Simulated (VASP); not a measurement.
# Co: relaxation of cell and atoms with PBE

The system is Co.

```
Co
1.0
     2.53635   -1.51259    0.00000
     2.53635    1.51259    0.00000
    -1.41668    0.00000    6.56686
Co
4
Direct
  0.05040 0.05040 0.09960
  0.94960 0.94960 0.90040
  0.50500 0.50500 0.60000
  0.49500 0.49500 0.40000
```

| Quantity | Value |
| --- | --- |
| Program | VASP 6.6.1 |
| Task | relaxation of cell and atoms |
| Functional | PBE |
| Potentials or basis | VASP PAW PBE potentials, release 64 (Co) |
| Cutoff | 600 eV |
| k mesh | 6 × 6 × 4 |
| Occupations | gaussian, width 0.1 eV |
| Spin | no spin polarisation |
| Dipole correction | no |
| Further INCAR settings | ALGO = Normal; EDIFF = 1e-07; IBRION = 2; EDIFFG = -0.04; NSW = 90; ISIF = 3 |

- Relaxed volume: 10.29 Å³/atom
- Relaxed cell: a = 2.447 Å, b = 2.447 Å, c = 8.059 Å, α = 98.74°, β = 98.74°, γ = 60.01°
- Space group after relaxing (to 0.05 Å): Fm-3m (No. 225)
- Energy gained by relaxing: 4822.2 meV/atom
- Ionic steps: 48
- Pressure after relaxing: 0.0 GPa
- Largest force after relaxing: 0.039 eV/Å

Forces on the atoms (eV/Å):
```
Co   0.002  0.000 -0.010
Co  -0.002  0.000  0.010
Co  -0.033  0.000  0.020
Co   0.033  0.000 -0.020
```

Stress tensor (GPa, compression positive):
```
 0.09  0.00  0.15
 0.00 -0.13  0.00
 0.15  0.00 -0.05
```

Step by step:
```
step  energy change (eV)  largest force (eV/Å)  pressure (GPa)  volume (Å³)
   1              0.0000               22.6285           43.54        50.39
   3             -5.5326               12.0601           58.70        74.94
   5            -13.1812                0.3389          -29.65        79.02
   7            -13.2664                1.6637          -19.87        78.24
   9            -15.0960                4.8577           17.69        56.84
  11            -16.8797                1.0175            8.88        48.42
  13            -16.9539                0.6096           12.00        45.73
  15            -18.1165                0.2569          -19.56        48.00
  17            -18.7077                0.6158           -8.02        43.73
  19            -18.7893                0.4063           -2.13        42.48
  21            -18.8053                0.4733            1.85        41.78
  23            -18.8383                0.2799           -1.31        42.26
  25            -18.8628                0.3743            2.50        41.57
  27            -18.8960                0.4585            0.95        41.78
  29            -18.9662                0.8067           -5.00        42.68
  31            -18.9816                0.7779           -3.82        42.45
  33            -19.0555                0.9298           -2.07        41.97
  35            -19.1946                0.6691            1.32        41.11
  37            -19.2201                0.4737            4.01        40.62
  39            -19.2548                0.3417           -2.51        41.61
  41            -19.2729                0.2398            0.88        41.03
  43            -19.2863                0.0940           -0.70        41.26
  45            -19.2878                0.0624            0.57        41.04
  47            -19.2886                0.0527           -0.15        41.17
  48            -19.2889                0.0388           -0.03        41.15
```

Final structure:
```cif
data_structure
_symmetry_space_group_name_H-M 'P 1'
_symmetry_Int_Tables_number 1
_cell_length_a 2.4470
_cell_length_b 2.4470
_cell_length_c 8.0588
_cell_angle_alpha 98.738
_cell_angle_beta 98.738
_cell_angle_gamma 60.015
_cell_volume 41.15
loop_
_atom_site_label
_atom_site_type_symbol
_atom_site_fract_x
_atom_site_fract_y
_atom_site_fract_z
_atom_site_occupancy
Co1 Co 0.12452 0.12452 0.37510 1
Co2 Co 0.87548 0.87548 0.62490 1
Co3 Co 0.62697 0.62697 0.87482 1
Co4 Co 0.37303 0.37303 0.12518 1
```

Levels at points of the mesh, in eV from the Fermi level:
| k point | band 15 | band 16 | band 17 | band 18 | band 19 | band 20 | band 21 | band 22 |
| --- | --- | --- | --- | --- | --- | --- | --- | --- |
| (0.00, 0.00, 0.00) | -1.59 | -0.51 | -0.51 | -0.44 | -0.44 | -0.42 | -0.41 | 0.03 |
| (0.50, 0.00, 0.00) | 0.02 | 0.02 | 0.42 | 0.42 | 0.54 | 0.54 | 2.07 | 2.08 |
| (0.50, 0.50, 0.00) | 0.38 | 0.40 | 0.40 | 0.47 | 0.47 | 0.62 | 0.64 | 2.92 |
| (0.00, 0.00, 0.50) | -1.49 | -1.48 | -0.59 | -0.59 | -0.57 | -0.57 | 0.11 | 0.11 |
| (0.50, 0.00, 0.50) | 0.38 | 0.40 | 0.40 | 0.47 | 0.47 | 0.62 | 0.64 | 2.91 |
| (0.50, 0.50, 0.50) | 0.02 | 0.02 | 0.42 | 0.43 | 0.54 | 0.54 | 2.07 | 2.08 |

It took 39 min on 1 thread of Intel(R) Xeon(R) Platinum 8488C (Sapphire Rapids), on a shared host, peak memory 0.22 GiB.

Caveat: the k points lie up to 0.50 Å⁻¹ apart in the final cell; the volume moved by over 15 % at a fixed basis, so the end points are rough; the bands computed are all filled at some k points, so no gap is given; the run has no spin polarisation. Spin polarisation is off, so any magnetic state and its effect on volume and gap are missing.

Checking the settings:

There is a warning in the output of the VASP run above:

```
Your highest band is occupied at some k-points! Unless you are
performing a calculation for an insulator or semiconductor, without
unoccupied bands, you have included TOO FEW BANDS!! Please increase
the parameter NBANDS in file INCAR to ensure that the highest band
is unoccupied at all k-points. It is always recommended to include
a few unoccupied bands to accelerate the convergence of
molecular-dynamics runs (even for insulators or semiconductors),
since the presence of unoccupied bands improves wavefunction
prediction and helps to suppress 'band-crossings'.
```

With 22 bands the highest one wasn't always empty. A run without an empty band can't tell whether further states should be occupied, and if they should, its results are off.

So the calculation was run again with this line in the INCAR, and nothing else changed:

```
NBANDS = 31
```

The warning no longer appears.

|  | first run | second run |
| --- | --- | --- |
| relaxed volume per atom (Å³) | 10.29 | 10.29 |
| relaxed length of the first cell vector (Å) | 2.447 | 2.448 |
| relaxed length of the third cell vector (Å) | 8.059 | 8.052 |

Here the values hardly move, which could only be known by checking.

Both runs used VASP 6.6.1, the later one in a build with local bug fixes. The second took 30 min on one core of an Intel Xeon 6975P-C, on a shared host.

The run was launched with:

```sh
cat potpaw_PBE.64/Co/POTCAR > POTCAR
mpirun -np 1 vasp_std > vasp.out
```
